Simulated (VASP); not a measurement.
# Ti in VASP: a series of runs

Runs on Ti. Level: PBE. Tasks: single point.

Everything below comes from runs of VASP 6.6.1. Logs are shortened: lines on timing, memory, paths and dates and some standing lists are left out, and cuts for length are marked.

## (1) The cell of the first run

The cell holds a disordered packing, 22 atoms: a = 7.405 Å, b = 7.268 Å, c = 7.433 Å, α = 95.87°, β = 91.79°, γ = 89.58°.

## (2) Single point, PBE

Contents of INCAR:

```
  PREC = Accurate
  ENCUT = 520
  EDIFF = 1E-6
  ISMEAR = -1
  SIGMA = 0.2508
  LREAL = Auto
  LASPH = T
  NELM = 100
  ALGO = Normal
  ISIF = 2
  LWAVE = F
  LCHARG = F
  GGA = PE
  ISYM = 0
  NBANDS = 149
```

Contents of KPOINTS:

```
Automatic mesh
0
Gamma
  1 1 1
  0.25 0.25 0.25
```

Contents of POSCAR:

```
Ti
1.0
    7.4036360000      0.0242520000     -0.1156530000
    0.0242520000      7.2584860000     -0.3764210000
   -0.1156530000     -0.3764210000      7.4221130000
Ti
22
Direct
    0.6710229553      0.9394896305      0.2374362185
    0.6481967289      0.7392657847      0.5451593181
    0.3689957170      0.4852199660      0.7398556781
    0.6938460561      0.3155737564      0.8638940106
    1.0122642445      0.7881417690      0.3514825912
    0.1839333429      0.8249298238      0.7111593898
    0.1077110753      0.5770660559      0.1205381663
    0.9328285963      0.4804118637      0.5652626873
    0.1327629138     -0.0982317761      0.0385201527
    0.4861963773      0.7666087019      0.8805028546
    0.3476416941      0.5537172173      0.4112328381
    0.8539852128      0.6761330589      0.9004975583
    0.4390832606      0.1058260598      0.6641516301
    0.8816471579      0.0794533708      0.5173194016
    0.2203787498      0.2253942821      0.4270905879
    0.0861324224      0.3298929004      0.8473248910
    0.6444247058      0.5920057921      0.1825916774
    0.3970103080      0.2168876649      0.0685651788
    0.8147800064      0.0173119875      0.9283670766
    0.6356597054      0.3081441750      0.4201896266
    0.9306212024      0.3020825554      0.2109564152
    0.3338714306      0.8660208841      0.3058743083
```

Potentials or basis: VASP PAW PBE potentials, release 64 (Ti_sv).

Run with:

```sh
> cat potpaw_PBE.64/Ti_sv/POTCAR > POTCAR
> mpirun -np 1 vasp_std > vasp.out
```

OUTCAR:

```text
PREC = Accurate
   ENCUT = 520
   EDIFF = 1E-6
   ISMEAR = -1
   LREAL = Auto
   LASPH = T
   NELM = 100
   ISIF = 2
   GGA = PE
   ISYM = 0

 ion  position               nearest neighbor table
   1  0.671  0.939  0.237-  17 2.52  22 2.63  19 2.68  14 2.68   2 2.84   5 2.89  20 2.89
   2  0.648  0.739  0.545-  11 2.72  10 2.79  17 2.80   8 2.83   1 2.84
   3  0.369  0.485  0.740-  10 2.36  11 2.54  16 2.57  13 2.81   6 2.84   4 2.86
   4  0.694  0.316  0.864-  19 2.43  13 2.74  18 2.85   3 2.86  12 2.87  16 2.91
   5  0.012  0.788  0.351-   7 2.31  22 2.49  14 2.54   9 2.72   1 2.89   6 2.91
   6  0.184  0.825  0.711-   9 2.48  10 2.59   3 2.84  13 2.85   5 2.91
   7  0.108  0.577  0.121-   5 2.31   9 2.51  21 2.56  16 2.57  12 2.60  11 2.77  22 2.90
   8  0.933  0.480  0.565-  16 2.68  20 2.68  21 2.81  12 2.82   2 2.83
   9  0.133  0.902  0.039-  22 2.48   6 2.48   7 2.51  19 2.63   5 2.72  12 2.75
  10  0.486  0.767  0.881-   3 2.36   6 2.59   2 2.79  12 2.80  17 2.90
  11  0.348  0.554  0.411-  22 2.48   3 2.54  15 2.59   2 2.72   7 2.77  20 2.77  17 2.85
  12  0.854  0.676  0.900-  19 2.48   7 2.60   9 2.75  17 2.77  10 2.80   8 2.82   4 2.87
  13  0.439  0.106  0.664-  15 2.57   4 2.74   3 2.81   6 2.85  20 2.88
  14  0.882  0.079  0.517-   5 2.54  20 2.59   1 2.68  15 2.86
  15  0.220  0.225  0.427-  13 2.57  11 2.59  21 2.73  22 2.81  14 2.86
  16  0.086  0.330  0.847-   7 2.57   3 2.57   8 2.68   4 2.91
  17  0.644  0.592  0.183-   1 2.52  12 2.77   2 2.80  11 2.85  20 2.85  10 2.90
  18  0.397  0.217  0.069-   4 2.85
  19  0.815  0.017  0.928-   4 2.43  12 2.48   9 2.63   1 2.68  21 2.91
  20  0.636  0.308  0.420-  14 2.59   8 2.68  21 2.72  11 2.77  17 2.85  13 2.88   1 2.89
  21  0.931  0.302  0.211-   7 2.56  20 2.72  15 2.73   8 2.81  19 2.91
  22  0.334  0.866  0.306-  11 2.48   9 2.48   5 2.49   1 2.63  15 2.81   7 2.90

IMPORTANT INFORMATION: All symmetrisations will be switched off!
NOSYMM: (Re-)initialisation of all symmetry stuff for point group C_1.

----------------------------------------------------------------------------------------

                                     Primitive cell

  volume of cell :     397.7099

  direct lattice vectors                    reciprocal lattice vectors
     7.403636000  0.024252000 -0.115653000     0.135102507 -0.000343132  0.002087795
     0.024252000  7.258486000 -0.376421000    -0.000343132  0.138133954  0.007000276
    -0.115653000 -0.376421000  7.422113000     0.002087795  0.007000276  0.135120081

  length of vectors
     7.404578975  7.268280398  7.432552036     0.135119073  0.138311644  0.135317401

  position of ions in fractional coordinates (direct lattice)
     0.671022955  0.939489630  0.237436219
     0.648196729  0.739265785  0.545159318
     0.368995717  0.485219966  0.739855678
     0.693846056  0.315573756  0.863894011
     0.012264245  0.788141769  0.351482591
     0.183933343  0.824929824  0.711159390
[... 14 lines left out ...]
     0.930621202  0.302082555  0.210956415
     0.333871431  0.866020884  0.305874308

  ion indices of the primitive-cell ions
   primitive index   ion index
                 1           1
                 2           2
                 3           3
                 4           4
                 5           5
                 6           6
[... 14 lines left out ...]
                21          21
                22          22

----------------------------------------------------------------------------------------

 KPOINTS: Automatic mesh

Automatic generation of k-mesh.
 Grid dimensions read from file:
 generate k-points for:    1    1    1

 Generating k-lattice:

  Cartesian coordinates                     Fractional coordinates (reciprocal lattice)
     0.135102507 -0.000343132  0.002087795     1.000000000  0.000000000  0.000000000
    -0.000343132  0.138133954  0.007000276    -0.000000000  1.000000000  0.000000000
     0.002087795  0.007000276  0.135120081     0.000000000  0.000000000  1.000000000

  Length of vectors
     0.135119073  0.138311644  0.135317401

  Shift w.r.t. Gamma in fractional coordinates (k-lattice)
     0.250000000  0.250000000  0.250000000

 Subroutine IBZKPT returns following result:
 ===========================================

 Found      1 irreducible k-points:

 Following reciprocal coordinates:
            Coordinates               Weight
  0.250000  0.250000  0.250000      2.000000
   k-points           NKPTS =      1   k-points in BZ     NKDIM =      1   number of bands    NBANDS=    149
   number of dos      NEDOS =    301   number of ions     NIONS =     22
   total plane-waves  NPLWV = 169344
   dimension x,y,z NGX =    56 NGY =   54 NGZ =   56
   dimension x,y,z NGXF=   112 NGYF=  108 NGZF=  112
   ions per type =              22
   NGX,Y,Z   is equivalent  to a cutoff of  12.57, 12.35, 12.53 a.u.
   NGXF,Y,Z  is equivalent  to a cutoff of  25.15, 24.70, 25.05 a.u.
 SYSTEM =  unknown system
   PREC   = accura    normal or accurate (medium, high low for compatibility)
   ISTART =      0    job   : 0-new  1-cont  2-samecut
   ICHARG =      2    charge: 1-file 2-atom 10-const
   ISPIN  =      1    spin polarized calculation?
   LNONCOLLINEAR =      F non collinear calculations
   LSORBIT =      F    spin-orbit coupling
   LASPH  =      T    aspherical Exc in radial PAW
   ENCUT  =  520.0 eV  38.22 Ry    6.18 a.u.  13.77 13.51 13.82*2*pi/ulx,y,z
   NELM   =    100;   NELMIN=  2; NELMDL= -5     # of ELM steps
   EDIFF  = 0.1E-05   stopping-criterion for ELM
   LREAL  =      T    real-space projection
   EDIFFG = 0.1E-04   stopping-criterion for IOM
   NSW    =      0    number of steps for IOM
   IBRION =     -1    ionic relax: 0-MD 1-quasi-New 2-CG
   NFREE  =      0    steps in history (QN), initial steepest desc. (CG)
   ISIF   =      2    stress and relaxation
   ISYM   =      0    0-nonsym 1-usesym 2-fastsym
   POTIM  = 0.5000    time-step for ionic-motion
   TEBEG  =    0.0;   TEEND  =   0.0 temperature during run
   PSTRESS=    0.0 pullay stress
   NELECT =     264.0000    total number of electrons
   NUPDOWN=      -1.0000    fix difference up-down
   EMIN   =  10.00;   EMAX   =-10.00  energy-range for DOS
   EFERMI =   0.00;   METHOD = LEGACY
   ISMEAR =    -1;   SIGMA  =   0.25  broadening in eV -4-tet -1-fermi 0-gaus
   EFERMI_NEDOS =   21; number of points for ismear=-14 and -15
   IALGO  =     38    algorithm
   IMIX   =      4    mixing-type and parameters
     AMIX     =   0.40;   BMIX     =  1.00
     AMIX_MAG =   1.60;   BMIX_MAG =  1.00
  volume/ion in A,a.u.               =      18.08       121.99
  Fermi-wavevector in a.u.,A,eV,Ry     =   1.428085  2.698689 27.748077  2.039426
  Thomas-Fermi vector in A             =   2.548185
   LORBIT       =      0    0 simple, 1 ext, 2 COOP (PROOUT), +10 PAW based schemes
   GGA     = PE    functional components
   LHFCALC =     F    Hartree Fock is set to
   AEXX    =    0.0000 exact exchange contribution
   IVDW    =     0    specifies the selected vdW correction
   LEPSILON=     F    determine dielectric tensor
   LRPA    =     F    only Hartree local field effects (RPA)
 non-spin polarized calculation
  energy-cutoff  :      520.00
  volume of cell :      397.71
 maximum number of plane-waves:     10712
 NGX is ok and might be reduce to    56
   NGX = 27   NGY = 27   NGZ = 27

 number of electron     264.0000017 magnetization

 Free energy of the ion-electron system (eV)
  ---------------------------------------------------
  ext. energy  EPLUGINS =         0.00000000
  ---------------------------------------------------
  free energy    TOTEN  =      -167.42584428 eV

  energy without entropy =     -160.44528307  energy(sigma->0) =     -163.93556367

 E-fermi :   7.6957     XC(G=0): -11.2286

 val. band max:        7.6526431499   @ k =   0.2500   0.2500   0.2500
 cond. band min:       7.7572087014   @ k =   0.2500   0.2500   0.2500
 fundamental gap:      0.1045655515
 Fermi energy:         7.6957038582

 k-point     1 :       0.2500    0.2500    0.2500
  band No.  band energies     occupation
      1     -49.3395      2.00000
      2     -49.0191      2.00000
      3     -48.9797      2.00000
      4     -48.9539      2.00000
      5     -48.9343      2.00000
      6     -48.9124      2.00000
[... 136 lines left out ...]
    143       8.2876      0.17255
    144       8.3039      0.16258
 [bands above 144 left out]

------------------------ aborting loop because EDIFF is reached ----------------------------------------

  FORCE on cell =-STRESS in cart. coord.  units (eV):
  Direction    XX          YY          ZZ          XY          YZ          ZX
  --------------------------------------------------------------------------------------
  -------------------------------------------------------------------------------------
  Total        2.1824674      8.4626164      1.2089845      1.7152422     -0.9637380      4.7952574
  in kB        8.7920852     34.0917102      4.8704026      6.9098654     -3.8824254     19.3177284
  external PRESSURE =      15.9180660 kB  Pullay stress =       0.0000000 kB

 VOLUME and BASIS-vectors are now :
 -----------------------------------------------------------------------------
  energy-cutoff  :      520.00
  volume of cell :      397.71
      direct lattice vectors                 reciprocal lattice vectors
     7.403636000  0.024252000 -0.115653000     0.135102507 -0.000343132  0.002087795
     0.024252000  7.258486000 -0.376421000    -0.000343132  0.138133954  0.007000276
    -0.115653000 -0.376421000  7.422113000     0.002087795  0.007000276  0.135120081

 POSITION                                       TOTAL-FORCE (eV/Angst)
 -----------------------------------------------------------------------------------
      4.96333      6.74617      1.33103        -0.082163      0.885513     -0.481527
      4.75389      5.17646      3.69299         0.306521      0.462176      0.353932
      2.65811      3.25241      5.26597         0.015433     -1.599915      0.464511
      5.04473      1.98223      6.21288         0.449876      1.247769     -0.342817
      0.06926      5.58871      2.31065        -1.859650     -0.080247      0.706998
      1.29953      5.72451      4.94651        -1.224774     -0.155252     -1.851135
[... 14 lines left out ...]
      6.87291      2.13582      1.34440        -0.485896     -0.814619     -0.314461
      2.45749      6.17896      1.90563         1.398427      0.698509      0.533297
 -----------------------------------------------------------------------------------
    total drift:                                0.051042      0.026688     -0.012939

  FREE ENERGIE OF THE ION-ELECTRON SYSTEM (eV)
  ---------------------------------------------------
  free  energy   TOTEN  =      -167.4258442752 eV

  energy  without entropy=     -160.4452830717  energy(sigma->0) =     -163.93556367
```

It took 2.5 min on 1 thread of Intel Xeon 6975P-C (Granite Rapids), shared host; peak memory 0.43 GiB.

Results:

| Property | Result |
| --- | --- |
| Free energy | -167.4258 eV |
| Pressure | 1.6 GPa |
| Largest force | 2.679 eV/Å |

Forces on the atoms (eV/Å):
```
Ti  -0.082  0.886 -0.482
Ti   0.307  0.462  0.354
Ti   0.015 -1.600  0.465
Ti   0.450  1.248 -0.343
Ti  -1.860 -0.080  0.707
Ti  -1.225 -0.155 -1.851
Ti   2.242 -1.340 -0.589
Ti   0.945  0.137 -0.637
Ti   0.450  2.275  0.172
Ti   0.632  2.013  1.651
Ti  -0.695  0.150 -0.159
Ti  -0.414 -0.423 -0.442
Ti   0.574 -0.740  0.678
Ti   0.392  0.706  1.657
Ti  -0.303 -0.322 -0.280
Ti  -0.708 -1.904 -0.376
Ti   0.083 -1.296  0.217
Ti   0.013 -0.014  0.209
Ti  -0.182  0.105 -1.051
Ti  -1.547  0.009 -0.119
Ti  -0.486 -0.815 -0.314
Ti   1.398  0.699  0.533
```

Levels at points of the mesh, in eV from the Fermi level:
| k point | band 130 | band 131 | band 132 | band 133 | band 134 | band 135 |
| --- | --- | --- | --- | --- | --- | --- |
| (0.25, 0.25, 0.25) | -0.15 | -0.07 | -0.04 | 0.06 | 0.08 | 0.10 |

Caveat: the k points lie up to 0.87 Å⁻¹ apart, too coarse for converged energies, forces and pressures; the highest band isn't always empty, so the run may have too few bands; the atoms stand as in a frame of molecular dynamics; so wide a smearing shifts energies and pressures.

## (3) Single point, PBE

Contents of INCAR:

```
SYSTEM = Ti
PREC = Accurate
ENCUT = 520
EDIFF = 1E-6
ISMEAR = -1
SIGMA = 0.2508
LREAL = Auto
LASPH = .TRUE.
NELM = 80
ALGO = Normal
ISIF = 2
LWAVE = .FALSE.
LCHARG = .FALSE.
GGA = PE
NBANDS = 149
ISYM = 0
```

KPOINTS is that of step 2.

Contents of POSCAR:

```
Ti
1.0
    7.4036360000      0.0242520000     -0.1156530000
    0.0242520000      7.2584860000     -0.3764210000
   -0.1156530000     -0.3764210000      7.4221130000
Ti
22
Direct
    0.6412133425      1.0628091705      0.2333137393
    0.6753360310      0.7458731764      0.5340118057
    0.3034095205      0.5147659116      0.6988729383
    0.6835662305      0.3873028427      0.8988475935
    0.9851351469      0.8871713339      0.3665077257
    0.0994451809      0.9402351161      0.6729570644
    0.1129557378      0.4756211678      0.1133730335
    0.9666315369      0.5208195975      0.5619652073
    0.1170698570     -0.1687649669     -0.0301788988
    0.4641833281      0.7819082786      0.8754311462
    0.3276797141      0.5976863873      0.3959985316
    0.8695172798      0.6052088276      0.8222610723
    0.4557264675      0.0737164274      0.6456784671
    0.7802168846      0.1967099660      0.5193157508
    0.2428575668      0.1743068026      0.4414612048
    0.0608356933      0.2941923740      0.8202215485
    0.6614156155      0.6662762286      0.1446049211
    0.3780440852      0.1890502458      0.0365199796
    0.7477139164      0.0162189295      0.8649582003
    0.5658628990      0.3774835610      0.3504332905
    0.8696338972      0.2546016776      0.1470297188
    0.3392616071      0.8887782637      0.2169256148
```

Potentials or basis: VASP PAW PBE potentials, release 64 (Ti_sv).

Run with:

```sh
> cat potpaw_PBE.64/Ti_sv/POTCAR > POTCAR
> mpirun -np 1 vasp_std > vasp.out
```

Run time: 2.4 min. Hardware: 1 thread of Intel Xeon 6975P-C (Granite Rapids), shared host; peak memory 0.43 GiB.

The run converged. Its results:

| Quantity | Value |
| --- | --- |
| Free energy | -164.1898 eV |
| Pressure | 3.6 GPa |
| Largest force | 4.112 eV/Å |

Forces on the atoms (eV/Å):
```
Ti  -0.567 -2.454 -0.272
Ti  -0.596  0.461 -0.078
Ti   0.515 -0.915  1.487
Ti  -2.528 -1.368 -1.188
Ti  -0.595 -0.660 -1.662
Ti   0.160 -1.423 -0.119
Ti   0.544  1.973  0.554
Ti   1.205 -0.010 -3.932
Ti  -0.732  0.921  0.560
Ti   0.603  0.635 -0.512
Ti  -0.733  1.456 -0.476
Ti   0.020  2.391  1.860
Ti   0.522 -0.442  0.441
Ti   1.695 -0.605  2.092
Ti  -1.547  2.405 -1.102
Ti   0.121 -1.724 -0.425
Ti   0.767  0.194  1.089
Ti  -0.499  0.378 -0.934
Ti   0.107 -0.694 -0.502
Ti  -0.762  1.070  0.643
Ti   1.837 -0.620  1.234
Ti   0.463 -0.969  1.242
```

Stress tensor (GPa, compression positive):
```
 2.33  1.64  3.52
 1.64  3.30 -0.48
 3.52 -0.48  5.13
```

Levels at points of the mesh, in eV from the Fermi level:
```tsv
k point	band 128	band 129	band 130	band 131	band 132	band 133	band 134	band 135	band 136	band 137
(0.25, 0.25, 0.25)	-0.23	-0.20	-0.12	-0.07	-0.04	0.04	0.07	0.15	0.19	0.22
```

Caveat: the k points lie up to 0.87 Å⁻¹ apart, too coarse for converged energies, forces and pressures; the highest band isn't always empty, so the run may have too few bands; the atoms stand as in a frame of molecular dynamics; so wide a smearing shifts energies and pressures.

(Continued in part 2 of 2.)

Refining the calculation:

The output of some of the VASP runs behind these results holds a warning:

```
Your highest band is occupied at some k-points! Unless you are
performing a calculation for an insulator or semiconductor, without
unoccupied bands, you have included TOO FEW BANDS!! Please increase
the parameter NBANDS in file INCAR to ensure that the highest band
is unoccupied at all k-points. It is always recommended to include
a few unoccupied bands to accelerate the convergence of
molecular-dynamics runs (even for insulators or semiconductors),
since the presence of unoccupied bands improves wavefunction
prediction and helps to suppress 'band-crossings'.
```

With so few bands the highest one wasn't always empty. A run without an empty band can't tell whether further states should be occupied, and if they should, its results are off.

The runs in the next table were repeated with the change shown and all else as before. The warning no longer appears. Rows with the same label are different runs. No other runs are compared here.

| run | change | quantity | first run | second run |
| --- | --- | --- | --- | --- |
| Ti, PBE, 1×1×1 mesh | NBANDS 149 → 209 | energy per atom, σ → 0 (eV) | -7.4516 | -7.4478 |
| Ti, PBE, 1×1×1 mesh | NBANDS 149 → 209 | energy per atom, σ → 0 (eV) | -7.3076 | -7.3041 |

As far as this setting goes, the second runs' values are the better ones. The other settings and the input cells are as before, and weren't tested. What the text above works out from the first values needs another look.

All runs used VASP 6.6.1, the later ones in a build with local bug fixes that don't change this comparison. The second runs took 184 s to 214 s each on one core of an Intel Xeon, on a shared host.
